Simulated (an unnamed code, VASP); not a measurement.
# BiClO: VASP beside the unnamed code

Aim: how closely do two programs agree when they are given the same cell, functional and k mesh? Valence electrons are named where the data sets of a main pair hold unlike numbers.

Main program and level: unnamed code; plane waves, with VASP 6.6.1 beside it; LDA.

**1. The structure**

It takes space group P4/nmm (No. 129, tetragonal). Conventional cell: a = 3.886 Å, b = 3.886 Å, c = 7.349 Å, α = 90.00°, β = 90.00°, γ = 90.00°. Nearest to Bi lie 4 O at 2.31 Å and 4 Cl at 3.06 Å. Nearest to Cl lie 4 Bi at 3.06 Å. O has 4 Bi at 2.31 Å nearest. Farther neighbours and most contacts between anions are not listed.

**2. The unnamed code: single point, LDA**

The unnamed code runs on its default PAW (the set named soft_2) files.

With cell and atoms fixed, the geometry can't cause a difference; cores, projectors, grids and the points listed under the comparison can.

File input.yaml:

```yaml
crystal:
  lattice:
    - [3.88551, 0.0, 0.0]
    - [0.0, 3.88551, 0.0]
    - [0.0, 0.0, 7.3489]
  atoms:
    - { symbol: Bi, position: [0.5, 0.0, 0.32904] }
    - { symbol: Bi, position: [0.0, 0.5, 0.67096] }
    - { symbol: Cl, position: [0.0, 0.5, 0.1472] }
    - { symbol: Cl, position: [0.5, 0.0, 0.8528] }
    - { symbol: O, position: [0.0, 0.0, 0.5] }
    - { symbol: O, position: [0.5, 0.5, 0.5] }
hamiltonian:
  xc: lda
  pseudopotentials: { kind: paw }
kpoints:
  mp_grid: { grid: [4, 4, 3] }
scf:
  occupations: { method: gaussian, width: 0.01 }
  n_extra_bands: 5
output:
  forces: true
  stress: true
  eigenvalues: true
```

Launch:

```sh
$ dft run input.yaml --threads 4 --pin off --max-ram 9216MiB --backend cpu --events-out ev --progress --plain --runs-dir out
```

Numbers of over 12 decimals in the logs are rounded to 6 here.

The log of the run:

```text
scf.n_extra_bands = 5 over 28 filled bands (N_el = 56.0): the run solves 33 bands
Engine: dft, aarch64-unknown-linux-gnu
Pseudopotentials: kind: paw
Pseudopotential: Bi, paw, valence charge 15, recommended cutoff 420 eV (normal), Bi.paw
Pseudopotential: Cl, paw, valence charge 7, recommended cutoff 420 eV (normal), Cl.paw
Pseudopotential: O, paw, valence charge 6, recommended cutoff 420 eV (normal), O.paw
Functional definition: SPW92
  exchange = slater_x
  correlation = pw_c
Crystal: 6 atoms, lattice volume = 110.948 Å³
Basis set: ecut = 420 eV, 2177 PW (Γ)
Bands: 33, of which v1, the nominal top of the filled ones, is band 28 counted from 1 (27 counted from 0)
Symmetry: 16 space group operations
Space group: P4/nmm (ITA 129), of the structure as read, at distance tolerance 4.8e-5 Å
k-points: 12 of 48
Non-local potential: Bi, projectors of the file, l = 0: 2, l = 1: 2, l = 2: 2, l = 3: 2
Non-local potential: Cl, projectors of the file, l = 0: 2, l = 1: 2, l = 2: 2
Non-local potential: O, projectors of the file, l = 0: 2, l = 1: 2, l = 2: 1
PAW form: soft (Blöchl's): semilocal exchange-correlation on the pseudo side does not see the compensation charge
PAW frozen core: Bi, regenerated for the run's functional, and the local potential with it (the file was generated under x = pbe(κ = 0.804, μ = 0.219515), c = pbe(β = 0.066725))
PAW frozen core: Cl, regenerated for the run's functional, and the local potential with it (the file was generated under x = pbe(κ = 0.804, μ = 0.219515), c = pbe(β = 0.066725))
PAW frozen core: O, regenerated for the run's functional, and the local potential with it (the file was generated under x = pbe(κ = 0.804, μ = 0.219515), c = pbe(β = 0.066725))
PAW one-centre angular grid: Bi, 590 points (default); XC on 64 Gauss nodes
PAW one-centre angular grid: Cl, 110 points (default); XC on 64 Gauss nodes
PAW one-centre angular grid: O, 110 points (default); XC on 64 Gauss nodes
Initial density: superposition of atomic densities (neutral atoms: chi_scale 0, normalization atom), corrected by the library's trained network
Initial wavefunctions: pseudopotential atomic-orbital guess
Functional: x = slater, c = lda
SCF iter   1: F=—  HF=-27373.208561 eV  |F-HF|=—  |Δ(HF+E_count)|=         —  Δρ=1.25e-2  dr2=1.72e-1  ethr=1.77e-3  ⟨swp⟩=6.8  Hψ=1797  notcnv=0
preconditioner: auto → Resta (q_TF=auto, 2.434 Å⁻¹)  ε∞=3.6  [insulator: Δε(μ)=2.542 eV  Ē_g=16.296 eV  σ=0.010 eV  W_gap=1.00  n_scr=28 (ndim 8)  ℏωp=26.4 eV  f_vac=0.006  D(μ)=0.00/eV (n_scr^D=0)  ε∞_Penn≈3.6]
SCF iter   2: F=—  HF=-27373.171047 eV  |F-HF|=—  |Δ(HF+E_count)|=   3.75e-2  Δρ=4.77e-3  dr2=2.81e-2  ethr=3.07e-4  ⟨swp⟩=2.1  Hψ=565  notcnv=0  defer=11
SCF iter   3: F=—  HF=-27373.163515 eV  |F-HF|=—  |Δ(HF+E_count)|=   7.53e-3  Δρ=1.04e-3  dr2=1.19e-3  ethr=5.02e-5  ⟨swp⟩=2.0  Hψ=576  notcnv=0  defer=12
SCF iter   4: F=—  HF=-27373.163192 eV  |F-HF|=—  |Δ(HF+E_count)|=   3.23e-4  Δρ=1.17e-4  dr2=1.49e-5  ethr=2.13e-6  ⟨swp⟩=2.0  Hψ=577  notcnv=0  defer=12
SCF iter   5: F=—  HF=-27373.163220 eV  |F-HF|=—  |Δ(HF+E_count)|=   2.84e-5  Δρ=3.35e-5  dr2=1.67e-6  ethr=2.66e-8  ⟨swp⟩=2.6  Hψ=707  notcnv=0  defer=12
SCF iter   6: F=-27373.163220 eV  HF=-27373.163220 eV  |F-HF|=2.07e-8  |Δ(HF+E_count)|=   3.48e-7  Δρ=6.67e-6  dr2=5.60e-8  ethr=1.79e-10  ⟨swp⟩=8.9  Hψ=2228  notcnv=0
SCF 1 converged in 6 iterations: F = -27373.163220 eV  dr2 = 5.60e-8
  greatest PAW one-centre occupation: 0.991 electrons in one spin orbital (limit 2), on the Bi atom at site 1 (counted from 0), in its partial waves of l = 2
SCF converged after 6 iterations
Free energy (F): -27373.163220 eV
Harris-Foulkes:  -27373.163220 eV  (|F-HF|=2.07e-8)
Internal energy: -27373.163220 eV  (E = F + TS)
E sigma→0 (E₀):  -27373.163220 eV
Fermi energy:    8.857737 eV
--- Per-component energies (eV) ---
  E_band       = -210.430156
  E_kinetic    = 1273.310571
  E_local      = -4735.462550  (includes V_loc(G=0)·N_el)
  E_nonlocal   = 1296.613939
  E_hartree    = 1662.555711
  E_xc         = -660.002628
  E_vxc        = -721.128831  (∫ρ·V_xc dr)
  E_paw        = -22249.854267  (= ΣΔE_a)
  E_vpaw       = -648.870932  (= ΣTr[D̂ρ^β])
  E_aug_tail   = 0.004217  (compensation charges beyond the density's cutoff)
  E_ewald      = -3960.893269
  E_core_change = 0.565057  (= ΣΔE_core)
  E_smearing   = -0.000000  (= −TS)
  E_closure    = -0.000000  (closes the sum)
  Σ components = -27373.163220   (vs F -27373.163220, Δ=0.00e0)
--- Forces (eV/Å), atoms counted from 1 ---
  atom   1  Bi     0.00000000     0.00000000     0.09941497
  atom   2  Bi     0.00000000     0.00000000    -0.09941497
  atom   3  Cl     0.00000000     0.00000000     0.11688815
  atom   4  Cl     0.00000000     0.00000000    -0.11688815
  atom   5  O      0.00000000     0.00000000    -0.00000000
  atom   6  O      0.00000000     0.00000000    -0.00000000
  max |Σ_I F_I| component: 5.55e-17 eV/Å
--- Stress (GPa, compression-positive) ---
       -3.287935       0.000000       0.000000
        0.000000      -3.287935       0.000000
        0.000000       0.000000      -2.801468
  P = ⅓ Tr σ = -3.1258 GPa (-31.258 kbar)
--- Band table (eV; the first three rows and the last of 12) ---
  k-point 0: bands = [... 24 lower, 6.5537, 6.5537, 6.6128, 6.8028, 10.5917, 11.2705, 12.8210, 12.8210, ... 1 higher]
  k-point 1: bands = [... 24 lower, 6.7789, 6.7789, 7.0044, 7.1643, 10.2033, 10.6606, 12.8286, 12.8286, ... 1 higher]
  k-point 2: bands = [... 24 lower, 6.5811, 7.0865, 7.1946, 7.3176, 11.8075, 12.1687, 12.3413, 12.5177, ... 1 higher]
  k-point 11: bands = [... 24 lower, 6.4068, 6.4068, 6.9256, 6.9256, 11.9217, 11.9217, 13.4974, 13.4974, ... 1 higher]
```

Wall time 0.86 s (4 threads of Arm Neoverse V1, shared host); peak memory 0.4 GiB.

The run ends at a pressure of -3.13 GPa, with forces up to 0.12 eV/Å.

**3. VASP: single point, LDA**

The same cell, functional (in two slightly different forms), mesh and smearing now go to VASP, with its own data sets.

Lines of VASP's logs that name or quote its potential files are left out.

File INCAR:

```
SYSTEM = BiClO
PREC = Accurate
ENCUT = 440
EDIFF = 1E-08
NELM = 100
ISMEAR = 0
SIGMA = 0.01
LREAL = .FALSE.
ALGO = Normal
GGA = CA
NBANDS = 37
LORBIT = 11
LWAVE = .TRUE.
LCHARG = .FALSE.
KPAR = 4
```

File POSCAR:

```
BiClO
1.0
    3.8855100000      0.0000000000      0.0000000000
    0.0000000000      3.8855100000      0.0000000000
    0.0000000000      0.0000000000      7.3489000000
Bi Cl O
2 2 2
Direct
    0.5000000000      0.0000000000      0.3290400000
    0.0000000000      0.5000000000      0.6709600000
    0.0000000000      0.5000000000      0.1472000000
    0.5000000000      0.0000000000      0.8528000000
    0.0000000000      0.0000000000      0.5000000000
    0.5000000000      0.5000000000      0.5000000000
```

File KPOINTS:

```
Automatic mesh
0
Gamma
4 4 3
0 0 0
```

PAW data sets: Bi_d_GW, Cl_GW and O_GW (LDA family, release 64).

Launch:

```sh
$ mpirun -np 16 vasp_std
```

The log of the run:

```text
[banner, memory and clock lines left out]
running   16 mpi-ranks, on    1 nodes
 distrk:  each k-point on    4 cores,    4 groups
 distr:  one band on    1 cores,    4 groups

 POSCAR found type information on POSCAR BiClO
 POSCAR found :  3 types and       6 ions
|                                                                             |
|           W    W    AA    RRRRR   N    N  II  N    N   GGGG   !!!           |
|           W    W   A  A   R    R  NN   N  II  NN   N  G    G  !!!           |
|           W    W  A    A  R    R  N N  N  II  N N  N  G       !!!           |
|           W WW W  AAAAAA  RRRRR   N  N N  II  N  N N  G  GGG   !            |
|           WW  WW  A    A  R   R   N   NN  II  N   NN  G    G                |
|           W    W  A    A  R    R  N    N  II  N    N   GGGG   !!!           |
|                                                                             |
|     For optimal performance we recommend to set                             |
|       NCORE = 2 up to number-of-cores-per-socket                            |
|     NCORE specifies how many cores store one orbital (NPAR=cpu/NCORE).      |
|     This setting can greatly improve the performance of VASP for DFT.       |
|     The default, NCORE=1 might be grossly inefficient on modern             |
|     multi-core architectures or massively parallel machines. Do your [...]  |
|     Unfortunately you need to use the default for GW and RPA                |
|     calculations (for HF NCORE is supported but not extensively tested      |
|     yet).                                                                   |
|                                                                             |

 LDA part: xc-table for (Slater(with rela. corr.)+CA(PZ))
 , standard interpolation
|                                                                             |
|           W    W    AA    RRRRR   N    N  II  N    N   GGGG   !!!           |
|           W    W   A  A   R    R  NN   N  II  NN   N  G    G  !!!           |
|           W    W  A    A  R    R  N N  N  II  N N  N  G       !!!           |
|           W WW W  AAAAAA  RRRRR   N  N N  II  N  N N  G  GGG   !            |
|           WW  WW  A    A  R   R   N   NN  II  N   NN  G    G                |
|           W    W  A    A  R    R  N    N  II  N    N   GGGG   !!!           |
|                                                                             |
|     The number of bands has been changed from the values supplied in [...]  |
|     The orbitals not found in the WAVECAR file will be initialized with     |
|     random numbers, which is usually adequate. For correlated               |
|     calculations, however, you should redo the groundstate calculation.     |
|     I found NBANDS = 37. Now, NBANDS = 40.                                  |
|                                                                             |

 POSCAR, INCAR and KPOINTS ok, starting setup
 FFT: planning ... GRIDC
 FFT: planning ... GRID_SOFT
 FFT: planning ... GRID
 WAVECAR not read
 entering main loop
       N       E                     dE             d eps       ncg     rms          rms(c)
DAV:   1     0.720186535282E+03    0.72019E+03   -0.31438E+04  1464   0.215E+03
DAV:   2     0.627654023746E+02   -0.65742E+03   -0.61639E+03  1352   0.675E+02
DAV:   3    -0.320161281023E+02   -0.94782E+02   -0.92408E+02  1544   0.283E+02
DAV:   4    -0.372484625481E+02   -0.52323E+01   -0.52164E+01  1536   0.652E+01
DAV:   5    -0.373793184888E+02   -0.13086E+00   -0.13083E+00  1552   0.104E+01    0.165E+01
DAV:   6    -0.333462515507E+02    0.40331E+01   -0.15048E+01  1880   0.641E+01    0.100E+01
DAV:   7    -0.330645273399E+02    0.28172E+00   -0.23562E+00  1352   0.141E+01    0.729E+00
DAV:   8    -0.330361687012E+02    0.28359E-01   -0.57055E-01  1496   0.576E+00    0.928E-01
DAV:   9    -0.330195608701E+02    0.16608E-01   -0.83180E-02  1656   0.278E+00    0.470E-01
DAV:  10    -0.330196955490E+02   -0.13468E-03   -0.14565E-02  1408   0.121E+00    0.123E-01
DAV:  11    -0.330196334114E+02    0.62138E-04   -0.13127E-03  1608   0.411E-01    0.646E-02
DAV:  12    -0.330196444500E+02   -0.11039E-04   -0.18595E-04  1632   0.109E-01    0.688E-03
DAV:  13    -0.330196446626E+02   -0.21255E-06   -0.59772E-06  1440   0.204E-02    0.563E-03
DAV:  14    -0.330196446361E+02    0.26427E-07   -0.88185E-07  1664   0.762E-03    0.147E-03
DAV:  15    -0.330196446177E+02    0.18417E-07   -0.21273E-07  1600   0.422E-03    0.776E-04
DAV:  16    -0.330196446143E+02    0.34297E-08   -0.21244E-08   808   0.159E-03
   1 F= -.33019645E+02 E0= -.33019645E+02  d E =-.413080E-37
 writing wavefunctions
```

From OUTCAR (step 3):

```text
ion  position               nearest neighbor table
   1  0.500  0.000  0.329-   5 2.31   6 2.31   6 2.31   5 2.31
   2  0.000  0.500  0.671-   5 2.31   6 2.31   5 2.31   6 2.31
   3  0.000  0.500  0.147-
   4  0.500  0.000  0.853-
   5  0.000  0.000  0.500-   1 2.31   2 2.31   2 2.31   1 2.31
   6  0.500  0.500  0.500-   1 2.31   2 2.31   1 2.31   2 2.31

  LATTYP: Found a simple tetragonal cell.
 ALAT       =     3.8855100000
 C/A-ratio  =     1.8913604649

 Subroutine GETGRP returns: Found 16 space group operations
 (whereof  8 operations were pure point group operations)

The static configuration has the point symmetry D_2d.
 The point group associated with its full space group is D_4h.

 Found     12 irreducible k-points:

   k-points           NKPTS =     12   k-points in BZ     NKDIM =     12   number of bands    NBANDS=     40

   dimension x,y,z NGX =    28 NGY =   28 NGZ =   50
   dimension x,y,z NGXF=    56 NGYF=   56 NGZF=  100

   ENCUT  =  440.0 eV  32.34 Ry    5.69 a.u.   6.65  6.65 12.57*2*pi/ulx,y,z

   NELECT =      60.0000    total number of electrons

 k-points in reciprocal lattice and weights: Automatic mesh
   0.00000000  0.00000000  0.00000000       0.021
   0.25000000  0.00000000  0.00000000       0.083
   0.50000000  0.00000000  0.00000000       0.042
   0.25000000  0.25000000  0.00000000       0.083
   0.50000000  0.25000000  0.00000000       0.083
   0.50000000  0.50000000  0.00000000       0.021
   0.00000000  0.00000000  0.33333333       0.042
   0.25000000  0.00000000  0.33333333       0.167
   0.50000000  0.00000000  0.33333333       0.083
   0.25000000  0.25000000  0.33333333       0.167
   0.50000000  0.25000000  0.33333333       0.167
   0.50000000  0.50000000  0.33333333       0.042

 average (electrostatic) potential at core
       1 -57.5363       2 -57.5363       3 -81.2248       4 -81.2248       5 -72.6552
       6 -72.6552

 E-fermi :   2.3173

 k-point     1 :       0.0000    0.0000    0.0000
  band No.  band energies     occupation
    ...
     26       0.8630      2.00000
     27       1.2503      2.00000
     28       1.2503      2.00000
     29       1.3128      2.00000
     30       1.5155      2.00000
     31       5.3023      0.00000
     32       5.9767      0.00000
     33       7.5273      0.00000
     34       7.5273      0.00000
     35       9.3704      0.00000
    ...

 k-point     2 :       0.2500    0.0000    0.0000
  band No.  band energies     occupation
    ...
     26       1.0208      2.00000
     27       1.2797      2.00000
     28       1.7867      2.00000
     29       1.9117      2.00000
     30       2.0265      2.00000
     31       6.5180      0.00000
     32       6.8764      0.00000
     33       7.0505      0.00000
     34       7.2233      0.00000
     35       7.8959      0.00000
    ...

 k-point     3 :       0.5000    0.0000    0.0000
  band No.  band energies     occupation
    ...
     26       1.2934      2.00000
     27       1.3953      2.00000
     28       1.3953      2.00000
     29       2.2239      2.00000
     30       2.2239      2.00000
     31       6.7981      0.00000
     32       6.7981      0.00000
     33       7.4155      0.00000
     34       7.4155      0.00000
     35       8.0740      0.00000
    ...

  Total       -3.0106470     -3.0106470     -2.7354978      0.0000000     -0.0000000      0.0000000
  in kB      -43.4762446    -43.4762446    -39.5028613      0.0000000     -0.0000000      0.0000000
  external PRESSURE =     -42.1517835 kB  Pullay stress =       0.0000000 kB

  energy-cutoff  :      440.00
  volume of cell :      110.95
      direct lattice vectors                 reciprocal lattice vectors
     3.885510000  0.000000000  0.000000000     0.257366472  0.000000000  0.000000000
     0.000000000  3.885510000  0.000000000     0.000000000  0.257366472  0.000000000
     0.000000000  0.000000000  7.348900000     0.000000000  0.000000000  0.136074787

 POSITION                                       TOTAL-FORCE (eV/Angst)
 -----------------------------------------------------------------------------------
      1.94276      0.00000      2.41808        -0.000000      0.000000      0.048973
      0.00000      1.94276      4.93082         0.000000      0.000000     -0.048973
      0.00000      1.94276      1.08176         0.000000     -0.000000      0.110907
      1.94276      0.00000      6.26714         0.000000      0.000000     -0.110907
      0.00000      0.00000      3.67445         0.000000     -0.000000      0.000000
      1.94276      1.94276      3.67445         0.000000      0.000000      0.000000
 -----------------------------------------------------------------------------------
    total drift:                                0.000000     -0.000000      0.000000

  FREE ENERGIE OF THE ION-ELECTRON SYSTEM (eV)
  ---------------------------------------------------
  free  energy   TOTEN  =       -33.0196446143 eV

  energy  without entropy=      -33.0196446143  energy(sigma->0) =      -33.01964461

 total charge
# of ion       s       p       d       f       tot
--------------------------------------------------
    1        3.706   0.823  10.050   0.083  14.662
    2        3.706   0.823  10.050   0.083  14.662
    3        1.588   3.447   0.012   0.000   5.047
    4        1.588   3.447   0.012   0.000   5.047
    5        1.552   3.365   0.000   0.000   4.917
    6        1.552   3.365   0.000   0.000   4.917
--------------------------------------------------
tot         13.691  15.272  20.124   0.166  49.254

[... 3 further parts left out ...]
```

The gap is read on the k-mesh alone, so it is an upper bound where the band edges lie off the mesh.

**4. Side by side**

Known differences besides the potentials themselves: the two LDA forms differ slightly; the data sets hold 56 valence electrons in the unnamed code (on its default PAW (the set named soft_2) files) and 60 in VASP; the cutoff is 420 eV in the unnamed code and 440 eV in VASP; VASP's log shows a relativistic correction to its local exchange, the unnamed code's none. Total energies have different zeros and are not compared.

The two programs side by side:

| quantity | unnamed code | VASP | difference |
| --- | --- | --- | --- |
| gap on the k mesh (eV) | 2.691 | 2.682 | +0.009 |

Forces (eV/Å; atoms numbered as in POSCAR):

| atom | unnamed code x, y, z | VASP x, y, z |
| --- | --- | --- |
| Bi1 | 0.000, 0.000, 0.099 | 0.000, 0.000, 0.049 |
| Bi2 | 0.000, 0.000, -0.099 | 0.000, 0.000, -0.049 |
| Cl3 | 0.000, 0.000, 0.117 | 0.000, 0.000, 0.111 |
| Cl4 | 0.000, 0.000, -0.117 | 0.000, 0.000, -0.111 |
| O5 | 0.000, 0.000, 0.000 | 0.000, 0.000, 0.000 |
| O6 | 0.000, 0.000, 0.000 | 0.000, 0.000, 0.000 |

The forces differ by 17 meV/Å r.m.s., which is 41.9 % of the r.m.s. force of 0.040 eV/Å (both taken over all components). Not compared: the pressure (VASP's GW data sets at this cutoff don't carry it). A gap on the mesh is an upper bound, since the band edges may lie between its points; neither run holds spin-orbit coupling, which can move the band edges of a compound of Bi.

**5. Further runs**

Further runs change the set-up of one program: the unnamed code's method, potentials or start, or VASP's data sets, cutoff or form of LDA. The table gives the unnamed code less VASP for each quantity, since a change that brings one quantity closer may part another.

| run | r.m.s. force difference (meV/Å) | gap on the k mesh (eV) |
| --- | --- | --- |
| as above | 17 | 0.0090 |
| cores kept as stored | 16 | 0.0065 |
| unnamed code's larger PAW set (cutoff 900 eV) | 15 | 0.017 |
| norm-conserving potentials (cutoff 1143 eV) | 27 | 0.012 |

Wall times of the further runs, in the table's order: the unnamed code 0.79 s, the unnamed code 4 s and the unnamed code 3.1 s, on 4 threads of Arm Neoverse V1, shared host.

**6. Summary of results**

| Property | Result |
| --- | --- |
| r.m.s. force difference (single point, LDA) | 17 meV/Å |

In words: The r.m.s. force difference is 17 meV/Å (single point, LDA), beyond the 12 meV/Å picked in this series as the mark of a large difference. The data sets hold unlike numbers of valence electrons (56 in the unnamed code and 60 in VASP), so part of the differences may come from the potentials. Single point, LDA, cores kept as stored: the difference in gap on the k mesh goes from 0.0090 to 0.0065 eV. Single point, LDA, the unnamed code's larger PAW set (cutoff 900 eV): the difference in gap on the k mesh goes from 0.0090 to 0.017 eV. Single point, LDA, norm-conserving potentials (cutoff 1143 eV): r.m.s. force difference goes from 17 to 27 meV/Å; the difference in gap on the k mesh goes from 0.0090 to 0.012 eV. How closely two codes agree says nothing of how well the functional describes the real material.

[Lines on the potential files, build, host, timing and source positions are cut from VASP's logs without a mark.]

[Logs are printed without paths, hosts, clocks, repeated set-up lines and the standing remarks that a program may print on its own settings, such as how far it seeks lower states.]

[Hosts, paths, dates, database ids (printed as entryN), source tags and the programs' standing remarks are cut or masked in the printed files.]

[VASP runs that did not converge can be left out without a line of their own.]
